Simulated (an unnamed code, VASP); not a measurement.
# BaAlGeH in two plane-wave programs, part 2 of 2

Wanted: the spread between two codes on one cell, functional and k mesh. The cell is taken from a series of runs on this material, whose earlier steps may have relaxed, scaled, displaced or heated it; both programs get it as it stands.

VASP 6.6.1 and the unnamed code.

So far: Set-up; VASP: dielectric response, PBEsol.

## (3) the unnamed code: dielectric response, PBEsol

Level of this step: the unnamed code beside VASP: Kohn-Sham DFT, plane waves, PBEsol (unnamed code).

The unnamed code runs on its default PAW (the set named soft_2) files.

The same cell, functional and mesh now go to the unnamed code, which takes its cutoff from its data sets.

input.yaml

```yaml
crystal:
  lattice:
    - [4.34484, 0.0, 0.0]
    - [-2.17242, 3.7627418154, 0.0]
    - [0.0, 0.0, 5.21606]
  atoms:
    - { symbol: Ba, position: [0.0, 0.0, 0.0] }
    - { symbol: Al, position: [0.6666666667, 0.3333333333, 0.5395] }
    - { symbol: Ge, position: [0.3333333333, 0.6666666667, 0.4551] }
    - { symbol: H, position: [0.6666666667, 0.3333333333, 0.8703] }
kpoints:
  mp_grid: { grid: [6, 6, 4] }
hamiltonian:
  xc: pbesol
scf:
  occupations: { method: fixed }
dielectric: {}
```

On the command line:

```sh
$ dft run input.yaml --threads 4 --pin off --max-ram 7372MiB --backend cpu --events-out ev --progress --plain --runs-dir out
```

Numbers of over 12 decimals in the logs are rounded to 6 here.

Log:

```text
Engine: dft, x86_64-unknown-linux-gnu
Pseudopotentials: kind: paw
Pseudopotential: Ba, paw, valence charge 10, recommended cutoff 420 eV (normal), Ba.paw
Pseudopotential: Al, paw, valence charge 3, recommended cutoff 420 eV (normal), Al.paw
Pseudopotential: Ge, paw, valence charge 14, recommended cutoff 420 eV (normal), Ge.paw
Pseudopotential: H, paw, valence charge 1, recommended cutoff 420 eV (normal), H.paw
Functional definition: PBEsol
  exchange = pbesol_x
  correlation = pbesol_c
Crystal: 4 atoms, lattice volume = 85.275 Å³
Basis set: ecut = 420 eV, 1691 PW (Γ), exchange–correlation on 60×60×72 points (8 copies of the dense FFT grid, shifted against one another)
Bands: 18, of which v1, the nominal top of the filled ones, is band 14 counted from 1 (13 counted from 0)
Symmetry: 6 space group operations
k-points: 47 of 144 (irreducible under 2 space group operations, time reversal used)
Non-local potential: Ba, projectors of the file, l = 0: 3, l = 1: 2, l = 2: 2, l = 3: 2
Non-local potential: Al, projectors of the file, l = 0: 2, l = 1: 2, l = 2: 1
Non-local potential: Ge, projectors of the file, l = 0: 2, l = 1: 2, l = 2: 3, l = 3: 1
Non-local potential: H, projectors of the file, l = 0: 2, l = 1: 1
PAW form: soft (Blöchl's): semilocal exchange-correlation on the pseudo side does not see the compensation charge
PAW frozen core: Ba, regenerated for the run's functional, and the local potential with it (the file was generated under x = pbe(κ = 0.804, μ = 0.219515), c = pbe(β = 0.066725))
PAW frozen core: Al, regenerated for the run's functional, and the local potential with it (the file was generated under x = pbe(κ = 0.804, μ = 0.219515), c = pbe(β = 0.066725))
PAW frozen core: Ge, regenerated for the run's functional, and the local potential with it (the file was generated under x = pbe(κ = 0.804, μ = 0.219515), c = pbe(β = 0.066725))
PAW one-centre angular grid: Ba, 194 points (default); XC on 64 Gauss nodes
PAW one-centre angular grid: Al, 110 points (default); XC on 64 Gauss nodes
PAW one-centre angular grid: Ge, 590 points (default); XC on 64 Gauss nodes
PAW one-centre angular grid: H, 110 points (default); XC on 64 Gauss nodes
Initial density: superposition of atomic densities (neutral atoms: chi_scale 0, normalization atom), corrected by the library's trained network
Initial wavefunctions: pseudopotential atomic-orbital guess
Functional: x = pbesol(κ = 0.804, μ = 0.123457), c = pbesol(β = 0.046)
SCF iter   1: F=—  HF=-10658.540561 eV  |F-HF|=—  |Δ(HF+E_count)|=         —  Δρ=4.12e-3  dr2=1.63e-2  ethr=1.77e-3  ⟨swp⟩=4.5  Hψ=3849  notcnv=0  defer=85
preconditioner: auto → Resta (q_TF=auto, 2.266 Å⁻¹)  ε∞=3.6  [insulator: Δε(μ)=0.770 eV  Ē_g=9.977 eV  n_scr=20 (ndim 8)  ℏωp=16.1 eV  f_vac=0.000  ε∞_Penn≈3.6]
SCF iter   2: F=—  HF=-10658.535489 eV  |F-HF|=—  |Δ(HF+E_count)|=   5.07e-3  Δρ=2.05e-3  dr2=4.44e-3  ethr=5.83e-5  ⟨swp⟩=2.4  Hψ=1459  notcnv=0  defer=91
SCF iter   3: F=—  HF=-10658.534368 eV  |F-HF|=—  |Δ(HF+E_count)|=   1.12e-3  Δρ=2.80e-4  dr2=6.66e-5  ethr=1.58e-5  ⟨swp⟩=3.0  Hψ=1242  notcnv=0  defer=91
SCF iter   4: F=—  HF=-10658.534368 eV  |F-HF|=—  |Δ(HF+E_count)|=   6.46e-7  Δρ=1.02e-4  dr2=1.12e-5  ethr=2.38e-7  ⟨swp⟩=2.0  Hψ=1457  notcnv=0  defer=91
SCF iter   5: F=—  HF=-10658.534371 eV  |F-HF|=—  |Δ(HF+E_count)|=   2.93e-6  Δρ=4.01e-5  dr2=2.02e-6  ethr=4.01e-8  ⟨swp⟩=2.0  Hψ=1457  notcnv=0  defer=4
SCF iter   6: F=—  HF=-10658.534367 eV  |F-HF|=—  |Δ(HF+E_count)|=   3.16e-6  Δρ=1.09e-5  dr2=9.02e-8  ethr=7.20e-9  ⟨swp⟩=2.0  Hψ=1457  notcnv=0  defer=2
SCF iter   7: F=—  HF=-10658.534367 eV  |F-HF|=—  |Δ(HF+E_count)|=   3.10e-8  Δρ=2.16e-6  dr2=3.93e-9  ethr=3.22e-10  ⟨swp⟩=2.0  Hψ=1435  notcnv=0  defer=2
SCF iter   8: F=-10658.534367 eV  HF=-10658.534367 eV  |F-HF|=1.09e-11  |Δ(HF+E_count)|=   2.07e-9  Δρ=2.71e-7  dr2=8.32e-11  ethr=1.00e-12  ⟨swp⟩=4.5  Hψ=4129  notcnv=0
SCF 1 converged in 8 iterations: F = -10658.534367 eV  dr2 = 8.32e-11
  greatest PAW one-centre occupation: 0.998 electrons in one spin orbital (limit 2), on the Ge atom at site 2 (counted from 0), in its partial waves of l = 2
DFPT response loops at Γ: preconditioner auto → Resta (q_TF=auto, 2.266 Å⁻¹)  ε∞=8.6 (no band partly filled); β = 1.00, the filter's whole step (`scf.mixing.beta` (0.50) is not read by the response loops at its default; to damp them type it under 1.00, their step now; it binds the ground state too); Broyden in place of MSR1
── the response to a field inside a basis, on 12×12×8 k-points: an SCF that follows is theirs, and a resumed run solves both again ──
Bands: 15, of which v1, the nominal top of the filled ones, is band 14 counted from 1 (13 counted from 0)
k-points: 312
Initial density: handed on by an earlier stage of this run
Initial wavefunctions: pseudopotential atomic-orbital guess (no wavefunctions were taken with the density)
Eigensolver: Dense (312 Hₖ)
SCF iter   1: F=—  HF=-10658.539260 eV  |F-HF|=—  |Δ(HF+E_count)|=         —  Δρ=2.63e-4  dr2=6.64e-5  ethr=1.00e-1
preconditioner: auto → Resta (q_TF=auto, 2.266 Å⁻¹)  ε∞=4.4  [insulator: Δε(μ)=0.714 eV  Ē_g=8.722 eV  n_scr=20 (ndim 8)  ℏωp=16.1 eV  f_vac=0.000  ε∞_Penn≈4.4]
SCF iter   2: F=—  HF=-10658.539248 eV  |F-HF|=—  |Δ(HF+E_count)|=   1.23e-5  Δρ=1.42e-4  dr2=1.69e-5  ethr=2.37e-7
SCF iter   3: F=—  HF=-10658.539245 eV  |F-HF|=—  |Δ(HF+E_count)|=   2.22e-6  Δρ=3.34e-5  dr2=1.00e-6  ethr=6.04e-8
SCF iter   4: F=—  HF=-10658.539245 eV  |F-HF|=—  |Δ(HF+E_count)|=   5.38e-7  Δρ=1.04e-5  dr2=1.38e-7  ethr=3.58e-9
SCF iter   5: F=-10658.539245 eV  HF=-10658.539245 eV  |F-HF|=3.17e-10  |Δ(HF+E_count)|=   8.59e-9  Δρ=1.81e-6  dr2=4.47e-9  ethr=4.93e-10
SCF 1 converged in 5 iterations: F = -10658.539245 eV  dr2 = 4.47e-9
DFPT response loops at Γ: preconditioner auto → Resta (q_TF=auto, 2.266 Å⁻¹)  ε∞=9.2 (no band partly filled); β = 1.00, the filter's whole step (`scf.mixing.beta` (0.50) is not read by the response loops at its default; to damp them type it under 1.00, their step now; it binds the ground state too); Broyden in place of MSR1
SCF converged after 8 iterations
Free energy (F): -10658.534367 eV
Harris-Foulkes:  -10658.534367 eV  (|F-HF|=1.09e-11)
Internal energy: -10658.534367 eV  (E = F + TS)
E sigma→0 (E₀):  -10658.534367 eV
Fermi energy:    7.527645 eV
--- Per-component energies (eV) ---
  E_band       = -186.554899
  E_kinetic    = 316.894522
  E_local      = -2991.530825  (includes V_loc(G=0)·N_el)
  E_nonlocal   = 490.051674
  E_hartree    = 1297.316533
  E_xc         = -290.481296
  E_vxc        = -241.634831  (∫ρ·V_xc dr)
  E_paw        = -7574.981061  (= ΣΔE_a)
  E_vpaw       = -354.967651  (= ΣTr[D̂ρ^β])
  E_aug_tail   = -0.000957  (compensation charges beyond the density's cutoff)
  E_ewald      = -1906.891466
  E_core_change = 1.088508  (= ΣΔE_core)
  E_smearing   = -0.000000  (= −TS)
  E_closure    = 0.000000  (closes the sum)
  Σ components = -10658.534367   (vs F -10658.534367, Δ=0.00e0)
--- Band table (eV; the first three rows and the last of 47) ---
  k-point 0: bands = [... 10 lower, 3.3016, 6.7984, 7.1456, 7.1456, 8.6851, 10.7981, 10.7981, 11.9020]
  k-point 1: bands = [... 10 lower, 2.8337, 7.1125, 7.3022, 7.3022, 8.8679, 9.9534, 9.9534, 10.8853]
  k-point 2: bands = [... 10 lower, 2.3252, 7.4979, 7.4979, 7.5276, 8.9069, 9.5044, 9.5044, 10.2427]
  k-point 46: bands = [... 10 lower, 2.0286, 4.6971, 5.4751, 7.0572, 9.3532, 10.4287, 11.1212, 12.1680]
--- Dielectric response (ions clamped): 3 representative field directions + reference, inside a basis on a mesh of 1152 k-points (Σ response iterations 15) ---
  ε∞ (high-frequency dielectric tensor):
       16.370390     0.000000     0.000000
        0.000000    16.370390    -0.000000
        0.000000    -0.000000    12.831336
  Born effective charges Z* (e; rows j = field, columns β = displacement):
    site 0:
         1.86389   -0.00000   -0.00000
        -0.00000    1.86389    0.00000
         0.00000    0.00000    2.46147
    site 1:
         2.40882    0.00000   -0.00000
        -0.00000    2.40882    0.00000
         0.00000   -0.00000    1.20146
    site 2:
        -2.86293    0.00000    0.00000
         0.00000   -2.86293   -0.00000
        -0.00000   -0.00000   -2.03603
    site 3:
        -1.40978   -0.00000   -0.00000
        -0.00000   -1.40978    0.00000
         0.00000   -0.00000   -1.62691
  Z* charge neutrality: 1.077e-3 e pre-enforcement
  solved inside a basis spanned on kpoints, on 12×12×8 k-points transformed towards the longest dipole: ε∞ is read to err by 6.9e-2, Z* by 2.3e-2 e (field_mesh: kpoints solves on kpoints); Z* is corrected for what the basis lacks
```

It took 37 s on 4 threads of AMD EPYC 7R13 (Zen 3), shared host; peak memory 1.7 GiB.

Reading the cycles: dr2 is the Hartree energy of the density residual (eV), the measure of convergence; HF is the Harris–Foulkes estimate of the energy, which meets the free energy F at convergence.

## (4) Differences

Known differences besides the potentials themselves: fixed occupations in the unnamed code, narrow Gaussian smearing in VASP; VASP's response is taken on the typed mesh, the unnamed code refines its own for the field response alone; the cutoff is 420 eV in the unnamed code and 410 eV in VASP; the unnamed code makes its cores anew for this functional, VASP keeps those of its PBE data sets. Total energies have different zeros and are not compared.

The two programs side by side:

```
quantity  unnamed  VASP  difference
   ε∞ xx   16.37  19.15    -14.52 %
   ε∞ yy   16.37  19.15    -14.52 %
   ε∞ zz   12.83  13.60     -5.65 %
```

## (5) Summary of results

| Quantity | Value |
| --- | --- |
| difference in ε∞ xx (dielectric response, PBEsol) | -15 % |

**Reading.** The difference in ε∞ xx is -15 % (dielectric response, PBEsol), beyond the 5 % picked in this series as the mark of a large difference. What causes the difference of the dielectric response, PBEsol pair stays open here. Such differences can come from data sets, numerical settings and the points named under the comparisons, not from the functional's error against experiment.

## Correction: too coarse a k mesh for the dielectric tensor

The run discussed here is shown in an earlier part, not in this one.

The dielectric tensor of VASP's dielectric run of BaAlGeH at PBEsol comes from a 6×6×4 mesh. It converges far more slowly with the k mesh than the energy does, because the transitions with the least energy weigh most and often lie in a small part of the zone. VASP doesn't warn of that, so only denser meshes can show it.

The rerun has a denser mesh.

KPOINTS:

```
Automatic mesh
0
Gamma
18 18 12
0 0 0
```

VASP rounds the bands to 24 for these ranks. Before and after:

| run | k mesh | ε∞ xx | ε∞ zz |
| --- | --- | --- | --- |
| first run | 6×6×4 | 19.152 | 13.600 |
| the same again | 6×6×4 | 19.152 | 13.600 |
| test | 9×9×6 | 17.058 | 13.185 |
| test | 12×12×8 | 16.658 | 13.136 |
| rerun | 18×18×12 | 16.555 | 13.133 |

The last two rows agree within 0.103 in ε∞, so these results are converged in this setting to about that. The first run was on 2 MPI ranks of Intel Xeon Platinum 8259CL at 2.50GHz (Skylake/Cascade Lake), shared host. The new runs used another build of VASP 6.6.1, on 16 MPI ranks of AMD EPYC (Zen 3) in a virtual machine, shared host.

ε∞ xx goes from 19.152 to 16.555 (-13.6 %) and ε∞ zz goes from 13.600 to 13.133 (-3.4 %). These values supersede the first ones. Other numbers and conclusions above still rest on the first settings, and may be off too.

Beside the unnamed code, whose run is unchanged and keeps its own mesh (differences are the unnamed code less VASP):

| quantity | unnamed code | VASP, first | VASP, rerun | difference, first | difference, rerun |
| --- | --- | --- | --- | --- | --- |
| ε∞ xx | 16.370 | 19.152 | 16.555 | -2.782 | -0.185 |
| ε∞ zz | 12.831 | 13.600 | 13.133 | -0.768 | -0.302 |

The rerun lies closer to the unnamed code in every row, so VASP's set-up was at least part of the first difference there.

[Lines on the potential files, build, host, timing and source positions are cut from VASP's logs without a mark.]

[Logs are printed without paths, hosts, clocks, repeated set-up lines and the standing remarks that a program may print on its own settings, such as how far it seeks lower states.]

[Hosts, paths, dates, database ids (printed as entryN), source tags and the programs' standing remarks are cut or masked in the printed files.]
